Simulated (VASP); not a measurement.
# Mg5Cd3O8 (R-3m) in VASP: notebook, part 2 of 3

VASP 6.6.1.

### Step 3. Single point, PBEsol

Contents of INCAR:

```
PREC = Accurate
ENCUT = 600
EDIFF = 1E-6
ISMEAR = 0
SIGMA = 0.02
LREAL = Auto
LASPH = T
NELM = 120
ALGO = Normal
ISIF = 2
LWAVE = F
LCHARG = T
GGA = PS
LELF = T
LVHAR = T
NBANDS = 93
GGA_COMPAT = F
```

Contents of KPOINTS:

```
regular mesh
0
Gamma
  3 3 6
```

Contents of POSCAR:

```
Mg5Cd3O8
1.0
   -4.4039674633     -4.4039674633      0.0000000000
   -4.4039674633      0.0000000000     -4.4039674633
    0.0280857578     -4.4320532211     -4.4320532211
Cd Mg O
3 5 8
Direct
    0.5000000000      0.5000000000      0.5000000000
    0.0000000000      0.5000000000      0.5000000000
    0.5000000000      0.0000000000      0.5000000000
    0.0000000000      0.0000000000      0.5000000000
    0.5000000000      0.5000000000      0.0000000000
    0.0000000000      0.5000000000      0.0000000000
    0.5000000000      0.0000000000      0.0000000000
    0.0000000000      0.0000000000      0.0000000000
    0.2501692103      0.2501692103      0.2298403444
    0.7698212351      0.2501692103      0.2298403444
    0.2501692103      0.7698212351      0.2298403444
    0.7610907033      0.7610907033      0.2167278901
    0.2389092967      0.2389092967      0.7832721099
    0.7498307897      0.2301787649      0.7701596556
    0.2301787649      0.7498307897      0.7701596556
    0.7498307897      0.7498307897      0.7701596556
```

Potentials or basis: VASP PAW PBE potentials, release 64 (Cd_sv_GW, Mg_sv, O).

Started as:

```bash
> cat potpaw_PBE.64/Cd_sv_GW/POTCAR potpaw_PBE.64/Mg_sv/POTCAR potpaw_PBE.64/O/POTCAR > POTCAR
> mpirun -np 1 vasp_std > vasp.out
```

OUTCAR:

```text
PREC = Accurate
   ENCUT = 600
   EDIFF = 1E-6
   ISMEAR = 0
   LREAL = Auto
   LASPH = T
   NELM = 120
   ISIF = 2
   GGA = PS

 ion  position               nearest neighbor table
   1  0.500  0.500  0.500-  10 2.30  11 2.30  14 2.30  15 2.30  12 2.31  13 2.31
   2  0.000  0.500  0.500-   9 2.30  16 2.30  14 2.30  11 2.30  12 2.31  13 2.31
   3  0.500  0.000  0.500-   9 2.30  16 2.30  15 2.30  10 2.30  12 2.31  13 2.31
   4  0.000  0.000  0.500-
   5  0.500  0.500  0.000-
   6  0.000  0.500  0.000-  12 2.11  13 2.11  10 2.12  15 2.12   9 2.12  16 2.12
   7  0.500  0.000  0.000-  12 2.11  13 2.11  11 2.12  14 2.12   9 2.12  16 2.12
   8  0.000  0.000  0.000-  12 2.11  13 2.11  10 2.12  11 2.12  14 2.12  15 2.12
   9  0.250  0.250  0.230-   6 2.12   7 2.12   2 2.30   3 2.30
  10  0.770  0.250  0.230-   6 2.12   8 2.12   1 2.30   3 2.30
  11  0.250  0.770  0.230-   7 2.12   8 2.12   1 2.30   2 2.30
  12  0.761  0.761  0.217-   7 2.11   8 2.11   6 2.11   1 2.31   2 2.31   3 2.31
  13  0.239  0.239  0.783-   7 2.11   8 2.11   6 2.11   1 2.31   2 2.31   3 2.31
  14  0.750  0.230  0.770-   7 2.12   8 2.12   1 2.30   2 2.30
  15  0.230  0.750  0.770-   6 2.12   8 2.12   1 2.30   3 2.30
  16  0.750  0.750  0.770-   6 2.12   7 2.12   2 2.30   3 2.30

  LATTYP: Found a trigonal (rhomboedric) cell.
 ALAT       =     6.2679326990
 COS(alpha) =     0.5063267968

  Lattice vectors:

 A1 = (   4.4320532211,  -0.0280857578,  -4.4320532211)
 A2 = (   4.4320532211,  -4.4320532211,  -0.0280857578)
 A3 = (   0.0280857578,  -4.4320532211,  -4.4320532211)

Analysis of symmetry for initial positions (statically):
=====================================================================
 Subroutine PRICEL returns:
 Original cell was already a primitive cell.

 Routine SETGRP: Setting up the symmetry group for a
 trigonal (rhombohedral) supercell.

 Subroutine GETGRP returns: Found 12 space group operations
 (whereof  4 operations were pure point group operations)
 out of a pool of 12 trial point group operations.

The static configuration has the point symmetry C_2h.
 The point group associated with its full space group is D_3d.

Analysis of symmetry for dynamics (positions and initial velocities):
=====================================================================
 Subroutine PRICEL returns:
 Original cell was already a primitive cell.

 Routine SETGRP: Setting up the symmetry group for a
 trigonal (rhombohedral) supercell.

 Subroutine GETGRP returns: Found 12 space group operations
 (whereof  4 operations were pure point group operations)
 out of a pool of 12 trial point group operations.

The dynamic configuration has the point symmetry C_2h.
 The point group associated with its full space group is D_3d.

 Subroutine INISYM returns: Found 12 space group operations
 (whereof  4 operations are pure point group operations),
 and found     1 'primitive' translations

----------------------------------------------------------------------------------------

                                     Primitive cell

  volume of cell :     172.4634

  direct lattice vectors                    reciprocal lattice vectors
    -4.403967463 -4.403967463  0.000000000    -0.113175396 -0.113892585  0.113175396
[... 80 lines left out ...]
  0.000000  0.000000  0.333333      2.000000
 -0.333333  0.000000  0.333333      6.000000
  0.000000  0.000000  0.500000      1.000000
   k-points           NKPTS =     12   k-points in BZ     NKDIM =     12   number of bands    NBANDS=     93
   number of dos      NEDOS =    301   number of ions     NIONS =     16
   total plane-waves  NPLWV = 125000
   dimension x,y,z NGX =    50 NGY =   50 NGZ =   50
   dimension x,y,z NGXF=   100 NGYF=  100 NGZF=  100
   ions per type =               3   5   8
   NGX,Y,Z   is equivalent  to a cutoff of  13.35, 13.35, 13.26 a.u.
   NGXF,Y,Z  is equivalent  to a cutoff of  26.69, 26.69, 26.52 a.u.
 SYSTEM =  unknown system
   PREC   = accura    normal or accurate (medium, high low for compatibility)
   ISTART =      0    job   : 0-new  1-cont  2-samecut
   ICHARG =      2    charge: 1-file 2-atom 10-const
   ISPIN  =      1    spin polarized calculation?
   LNONCOLLINEAR =      F non collinear calculations
   LSORBIT =      F    spin-orbit coupling
   LASPH  =      T    aspherical Exc in radial PAW
   ENCUT  =  600.0 eV  44.10 Ry    6.64 a.u.  12.44 12.44 12.52*2*pi/ulx,y,z
   NELM   =    120;   NELMIN=  2; NELMDL= -5     # of ELM steps
   EDIFF  = 0.1E-05   stopping-criterion for ELM
   LREAL  =      T    real-space projection
   EDIFFG = 0.1E-04   stopping-criterion for IOM
   NSW    =      0    number of steps for IOM
   IBRION =     -1    ionic relax: 0-MD 1-quasi-New 2-CG
   NFREE  =      0    steps in history (QN), initial steepest desc. (CG)
   ISIF   =      2    stress and relaxation
   ISYM   =      2    0-nonsym 1-usesym 2-fastsym
   POTIM  = 0.5000    time-step for ionic-motion
   TEBEG  =    0.0;   TEEND  =   0.0 temperature during run
   PSTRESS=    0.0 pullay stress
   NELECT =     158.0000    total number of electrons
   NUPDOWN=      -1.0000    fix difference up-down
   EMIN   =  10.00;   EMAX   =-10.00  energy-range for DOS
   EFERMI =   0.00;   METHOD = LEGACY
   ISMEAR =     0;   SIGMA  =   0.02  broadening in eV -4-tet -1-fermi 0-gaus
   EFERMI_NEDOS =   21; number of points for ismear=-14 and -15
   IALGO  =     38    algorithm
   IMIX   =      4    mixing-type and parameters
     AMIX     =   0.40;   BMIX     =  1.00
     AMIX_MAG =   1.60;   BMIX_MAG =  1.00
  volume/ion in A,a.u.               =      10.78        72.74
  Fermi-wavevector in a.u.,A,eV,Ry     =   1.589992  3.004649 34.396528  2.528073
  Thomas-Fermi vector in A             =   2.688756
   LORBIT       =      0    0 simple, 1 ext, 2 COOP (PROOUT), +10 PAW based schemes
   GGA     = PS    functional components
   LHFCALC =     F    Hartree Fock is set to
   AEXX    =    0.0000 exact exchange contribution
   IVDW    =     0    specifies the selected vdW correction
   LEPSILON=     F    determine dielectric tensor
   LRPA    =     F    only Hartree local field effects (RPA)
 non-spin polarized calculation
 Gauss-broadening in eV      SIGMA  =   0.02
  energy-cutoff  :      600.00
  volume of cell :      172.46
 maximum number of plane-waves:      5781
 NGX is ok and might be reduce to    50
   NGX = 25   NGY = 25   NGZ = 25

 number of electron     158.0000153 magnetization

 Free energy of the ion-electron system (eV)
  ---------------------------------------------------
  ext. energy  EPLUGINS =         0.00000000
  ---------------------------------------------------
  free energy    TOTEN  =       -87.37263686 eV

  energy without entropy =      -87.37263686  energy(sigma->0) =      -87.37263686

 E-fermi :   4.0679     XC(G=0): -11.8299

 val. band max:        3.9068321810   @ k =   0.0000   0.0000   0.0000
 cond. band min:       5.6922834813   @ k =   0.0000   0.0000   0.0000
 fundamental gap:      1.7854513003
 Fermi energy:         4.0679237995

 k-point     1 :       0.0000    0.0000    0.0000
  band No.  band energies     occupation
      1     -96.1481      2.00000
      2     -96.1465      2.00000
      3     -96.1465      2.00000
      4     -69.1823      2.00000
      5     -69.1276      2.00000
      6     -68.3916      2.00000
[... 1117 lines left out ...]
     90      13.6980      0.00000
     91      13.6985      0.00000
 [bands above 91 left out]

------------------------ aborting loop because EDIFF is reached ----------------------------------------

  FORCE on cell =-STRESS in cart. coord.  units (eV):
  Direction    XX          YY          ZZ          XY          YZ          ZX
  --------------------------------------------------------------------------------------
  -------------------------------------------------------------------------------------
  Total       -0.3985286     -0.3985286     -0.3985286      0.0161008     -0.0161008      0.0161008
  in kB       -3.7023118     -3.7023118     -3.7023118      0.1495760     -0.1495760      0.1495760
  external PRESSURE =      -3.7023118 kB  Pullay stress =       0.0000000 kB

 VOLUME and BASIS-vectors are now :
 -----------------------------------------------------------------------------
  energy-cutoff  :      600.00
  volume of cell :      172.46
      direct lattice vectors                 reciprocal lattice vectors
    -4.403967463 -4.403967463  0.000000000    -0.113175396 -0.113892585  0.113175396
    -4.403967463  0.000000000 -4.403967463    -0.113175396  0.113175396 -0.113892585
     0.028085758 -4.432053221 -4.432053221     0.112458208 -0.112458208 -0.112458208

 POSITION                                       TOTAL-FORCE (eV/Angst)
 -----------------------------------------------------------------------------------
     -4.38992     -4.41801     -4.41801         0.000000     -0.000000     -0.000000
     -2.18794     -2.21603     -4.41801         0.000000     -0.000000     -0.000000
     -2.18794     -4.41801     -2.21603         0.000000     -0.000000     -0.000000
      0.01404     -2.21603     -2.21603         0.000000     -0.000000     -0.000000
     -4.40397     -2.20198     -2.20198         0.000000     -0.000000     -0.000000
     -2.20198      0.00000     -2.20198         0.000000     -0.000000     -0.000000
[... 8 lines left out ...]
     -4.29430     -4.42709     -6.71562        -0.010471      0.000461      0.010471
     -6.58283     -6.71562     -6.71562        -0.000461      0.010471      0.010471
 -----------------------------------------------------------------------------------
    total drift:                               -0.000000     -0.000000     -0.000000

  FREE ENERGIE OF THE ION-ELECTRON SYSTEM (eV)
  ---------------------------------------------------
  free  energy   TOTEN  =       -87.3726368564 eV

  energy  without entropy=      -87.3726368564  energy(sigma->0) =      -87.37263686
```

It took 9.9 min on 1 thread of Intel Xeon Platinum 8259CL at 2.50GHz (Skylake/Cascade Lake), shared host; peak memory 0.43 GiB.

Results:

* Free energy: -87.3726 eV
* Pressure: -0.4 GPa
* Largest force: 0.018 eV/Å
* Band gap on the k mesh: 1.79 eV

Forces on the atoms (eV/Å):
```
Cd   0.000  0.000  0.000
Cd   0.000  0.000  0.000
Cd   0.000  0.000  0.000
Mg   0.000  0.000  0.000
Mg   0.000  0.000  0.000
Mg   0.000  0.000  0.000
Mg   0.000  0.000  0.000
Mg   0.000  0.000  0.000
O    0.000 -0.010 -0.010
O    0.010  0.000 -0.010
O    0.010 -0.010  0.000
O    0.010 -0.010 -0.010
O   -0.010  0.010  0.010
O   -0.010  0.010  0.000
O   -0.010  0.000  0.010
O    0.000  0.010  0.010
```

Levels at points of the mesh, in eV from the valence-band top:
| k point | band 77 | band 78 | band 79 | band 80 | band 81 | band 82 |
| --- | --- | --- | --- | --- | --- | --- |
| (0.00, 0.00, 0.00) | -0.11 | -0.11 | 0.00 | 1.79 | 5.18 | 5.74 |
| (0.00, 0.00, 0.50) | -0.67 | -0.11 | -0.11 | 3.99 | 5.04 | 6.33 |

Caveat: the cutoff is under 1.25 times the usual one of these potentials, so pressure, stress and relaxed cells hold a basis-set (Pulay) error; the PAW data sets were made with another functional, which shifts forces and pressure a little.

### Step 4. Single point, PBEsol

Contents of INCAR:

```
PREC = Accurate
ENCUT = 520
EDIFF = 1E-6
ISMEAR = 0
SIGMA = 0.1
LREAL = Auto
LASPH = T
NELM = 100
ALGO = Normal
ISIF = 2
LWAVE = F
LCHARG = F
GGA = PS
NBANDS = 61
```

Contents of KPOINTS:

```
regular mesh
0
Gamma
  4 4 4
```

Contents of POSCAR:

```
Mg5Cd3O8
1.0
   -4.4053838129     -4.4053838129      0.0000000000
   -4.4053838129      0.0000000000     -4.4053838129
    0.0225529553     -4.4279367681     -4.4279367681
Cd Mg O
3 5 8
Direct
    0.5000000000      0.5000000000      0.5000000000
    0.0000000000      0.5000000000      0.5000000000
    0.5000000000      0.0000000000      0.5000000000
    0.0000000000      0.0000000000      0.5000000000
    0.5000000000      0.5000000000      0.0000000000
    0.0000000000      0.5000000000      0.0000000000
    0.5000000000      0.0000000000      0.0000000000
    0.0000000000      0.0000000000      0.0000000000
    0.2501485067      0.2501485067      0.2293342564
    0.7703687301      0.2501485067      0.2293342564
    0.2501485067      0.7703687301      0.2293342564
    0.7606654979      0.7606654979      0.2180035063
    0.2393345021      0.2393345021      0.7819964937
    0.7498514933      0.2296312699      0.7706657436
    0.2296312699      0.7498514933      0.7706657436
    0.7498514933      0.7498514933      0.7706657436
```

Potentials or basis: VASP PAW PBE potentials, release 64 (Cd, Mg, O).

Started as:

```bash
> cat potpaw_PBE.64/Cd/POTCAR potpaw_PBE.64/Mg/POTCAR potpaw_PBE.64/O/POTCAR > POTCAR
> mpirun -np 1 vasp_std > vasp.out
```

OUTCAR:

```text
PREC = Accurate
   ENCUT = 520
   EDIFF = 1E-6
   ISMEAR = 0
   LREAL = Auto
   LASPH = T
   NELM = 100
   ISIF = 2
   GGA = PS

 ion  position               nearest neighbor table
   1  0.500  0.500  0.500-  10 2.30  11 2.30  14 2.30  15 2.30  12 2.31  13 2.31   2 3.12   3 3.12
                             3 3.12   4 3.12   2 3.12   4 3.12   5 3.13   5 3.13   7 3.13   6 3.13
   2  0.000  0.500  0.500-  11 2.30  14 2.30   9 2.30  16 2.30  12 2.31  13 2.31   1 3.12   4 3.12
                             3 3.12   4 3.12   1 3.12   3 3.12   6 3.13   6 3.13   8 3.13   5 3.13
   3  0.500  0.000  0.500-  10 2.30  15 2.30   9 2.30  16 2.30  12 2.31  13 2.31   1 3.12   4 3.12
                             1 3.12   2 3.12   2 3.12   4 3.12   7 3.13   7 3.13   5 3.13   5 3.13
   4  0.000  0.000  0.500-   9 2.21  16 2.21  11 2.21  14 2.21  15 2.21  10 2.21   2 3.12   3 3.12
                             1 3.12   2 3.12   1 3.12   3 3.12   8 3.13   8 3.13   6 3.13   7 3.13
   5  0.500  0.500  0.000-  11 2.21  14 2.21  10 2.21  15 2.21   9 2.21  16 2.21   6 3.12   7 3.12
                             7 3.12   8 3.12   6 3.12   8 3.12   1 3.13   1 3.13   3 3.13   2 3.13
   6  0.000  0.500  0.000-  12 2.12  13 2.12   9 2.12  16 2.12  15 2.12  10 2.12   5 3.12   8 3.12
                             7 3.12   8 3.12   5 3.12   7 3.12   2 3.13   2 3.13   4 3.13   1 3.13
   7  0.500  0.000  0.000-  12 2.12  13 2.12   9 2.12  16 2.12  14 2.12  11 2.12   5 3.12   8 3.12
                             5 3.12   6 3.12   6 3.12   8 3.12   3 3.13   3 3.13   4 3.13   4 3.13
   8  0.000  0.000  0.000-  12 2.12  13 2.12  10 2.12  11 2.12  14 2.12  15 2.12   6 3.12   7 3.12
                             5 3.12   6 3.12   5 3.12   7 3.12   4 3.13   4 3.13   2 3.13   3 3.13
   9  0.250  0.250  0.229-   7 2.12   6 2.12   5 2.21   4 2.21   2 2.30   3 2.30
  10  0.770  0.250  0.229-   8 2.12   6 2.12   5 2.21   4 2.21   3 2.30   1 2.30
  11  0.250  0.770  0.229-   8 2.12   7 2.12   5 2.21   4 2.21   2 2.30   1 2.30
  12  0.761  0.761  0.218-   6 2.12   7 2.12   8 2.12   2 2.31   3 2.31   1 2.31
  13  0.239  0.239  0.782-   6 2.12   7 2.12   8 2.12   2 2.31   3 2.31   1 2.31
  14  0.750  0.230  0.771-   8 2.12   7 2.12   5 2.21   4 2.21   2 2.30   1 2.30
  15  0.230  0.750  0.771-   8 2.12   6 2.12   5 2.21   4 2.21   3 2.30   1 2.30
  16  0.750  0.750  0.771-   7 2.12   6 2.12   5 2.21   4 2.21   2 2.30   3 2.30

  LATTYP: Found a trigonal (rhomboedric) cell.
 ALAT       =     6.2620888433
 COS(alpha) =     0.5050867812
[... 184 lines left out ...]
  energy-cutoff  :      520.00
  volume of cell :      172.31
 maximum number of plane-waves:      4669
 NGX is ok and might be reduce to    48
   NGX = 23   NGY = 23   NGZ = 23

 number of electron      93.9999996 magnetization

 Free energy of the ion-electron system (eV)
  ---------------------------------------------------
  ext. energy  EPLUGINS =         0.00000000
  ---------------------------------------------------
  free energy    TOTEN  =       -87.00045484 eV

  energy without entropy =      -87.00045484  energy(sigma->0) =      -87.00045484

 E-fermi :   3.1660     XC(G=0): -11.5719

 val. band max:        2.7313584164   @ k =   0.0000   0.0000   0.0000
 cond. band min:       4.4998493185   @ k =   0.0000   0.0000   0.0000
 fundamental gap:      1.7684909022
 Fermi energy:         3.1660409951

 k-point     1 :       0.0000    0.0000    0.0000
  band No.  band energies     occupation
      1     -14.6685      2.00000
      2     -13.5989      2.00000
      3     -13.5522      2.00000
      4     -13.5522      2.00000
      5     -13.5447      2.00000
      6     -13.5327      2.00000
[... 795 lines left out ...]
     58      12.5343      0.00000
     59      12.5343      0.00000
 [bands above 59 left out]

------------------------ aborting loop because EDIFF is reached ----------------------------------------

  FORCE on cell =-STRESS in cart. coord.  units (eV):
  Direction    XX          YY          ZZ          XY          YZ          ZX
  --------------------------------------------------------------------------------------
  -------------------------------------------------------------------------------------
  Total        0.7509150      0.7509150      0.7509150     -0.1460582      0.1460582     -0.1460582
  in kB        6.9822899      6.9822899      6.9822899     -1.3581040      1.3581040     -1.3581040
  external PRESSURE =       6.9822899 kB  Pullay stress =       0.0000000 kB

 VOLUME and BASIS-vectors are now :
 -----------------------------------------------------------------------------
  energy-cutoff  :      520.00
  volume of cell :      172.31
      direct lattice vectors                 reciprocal lattice vectors
    -4.405383813 -4.405383813  0.000000000    -0.113209183 -0.113785795  0.113209183
    -4.405383813  0.000000000 -4.405383813    -0.113209183  0.113209183 -0.113785795
     0.022552955 -4.427936768 -4.427936768     0.112632571 -0.112632571 -0.112632571

 POSITION                                       TOTAL-FORCE (eV/Angst)
 -----------------------------------------------------------------------------------
     -4.39411     -4.41666     -4.41666         0.000000     -0.000000     -0.000000
     -2.19142     -2.21397     -4.41666         0.000000     -0.000000     -0.000000
     -2.19142     -4.41666     -2.21397         0.000000     -0.000000     -0.000000
      0.01128     -2.21397     -2.21397         0.000000     -0.000000     -0.000000
     -4.40538     -2.20269     -2.20269         0.000000     -0.000000     -0.000000
     -2.20269      0.00000     -2.20269         0.000000     -0.000000     -0.000000
[... 8 lines left out ...]
     -4.29762     -4.42407     -6.71584         0.056073      0.000140     -0.056073
     -6.58939     -6.71584     -6.71584        -0.000140     -0.056073     -0.056073
 -----------------------------------------------------------------------------------
    total drift:                               -0.000000      0.000000      0.000000

  FREE ENERGIE OF THE ION-ELECTRON SYSTEM (eV)
  ---------------------------------------------------
  free  energy   TOTEN  =       -87.0004548354 eV

  energy  without entropy=      -87.0004548354  energy(sigma->0) =      -87.00045484
```

Wall time 4.1 min (1 thread of Intel Xeon Platinum 8375C at 2.90GHz (Ice Lake), shared host); peak memory 0.36 GiB.

What came out:

* Free energy: -87.0005 eV
* Pressure: 0.7 GPa
* Largest force: 0.165 eV/Å
* Band gap on the k mesh: 1.77 eV

Forces in eV/Å, atoms in the order of the input:
```
Cd   0.000  0.000  0.000
Cd   0.000  0.000  0.000
Cd   0.000  0.000  0.000
Mg   0.000  0.000  0.000
Mg   0.000  0.000  0.000
Mg   0.000  0.000  0.000
Mg   0.000  0.000  0.000
Mg   0.000  0.000  0.000
O    0.000  0.056  0.056
O   -0.056  0.000  0.056
O   -0.056  0.056  0.000
O   -0.095  0.095  0.095
O    0.095 -0.095 -0.095
O    0.056 -0.056  0.000
O    0.056  0.000 -0.056
O    0.000 -0.056 -0.056
```

Caveat: the PAW data sets were made with another functional, which shifts forces and pressure a little.

[end of part 2 of 3]

A closer look at the VASP input:

There is a fault in the input of one of the VASP runs behind these results (step 3: Mg5Cd3O8, PBEsol, 3×3×6 mesh, Cd_sv_GW Mg_sv). ENCUT = 600 eV leaves little margin over the default cutoff (ENMAX) of the Mg_sv potential. An incomplete basis shows most in the stress, where it acts as a false pressure (Pulay stress), and so also in a relaxed cell. The usual choice for stresses is about 1.3 times the largest ENMAX.

The run was repeated with this line in the INCAR, and nothing else changed:

```
ENCUT = 650
```

|  | first run | second run |
| --- | --- | --- |
| pressure (GPa) | -0.37 | -0.38 |
| gap on the k mesh (eV) | 1.79 | 1.78 |
| largest force on an atom, counting any that are held fixed (eV/Å) | 0.018 | 0.016 |

Here the changes are small in absolute terms, which could only be known by checking.

Both runs used VASP 6.6.1, the later one in a build with local bug fixes that don't change this comparison. The second took 8.3 min on one core of an Intel Xeon 6975P-C, on a shared host.
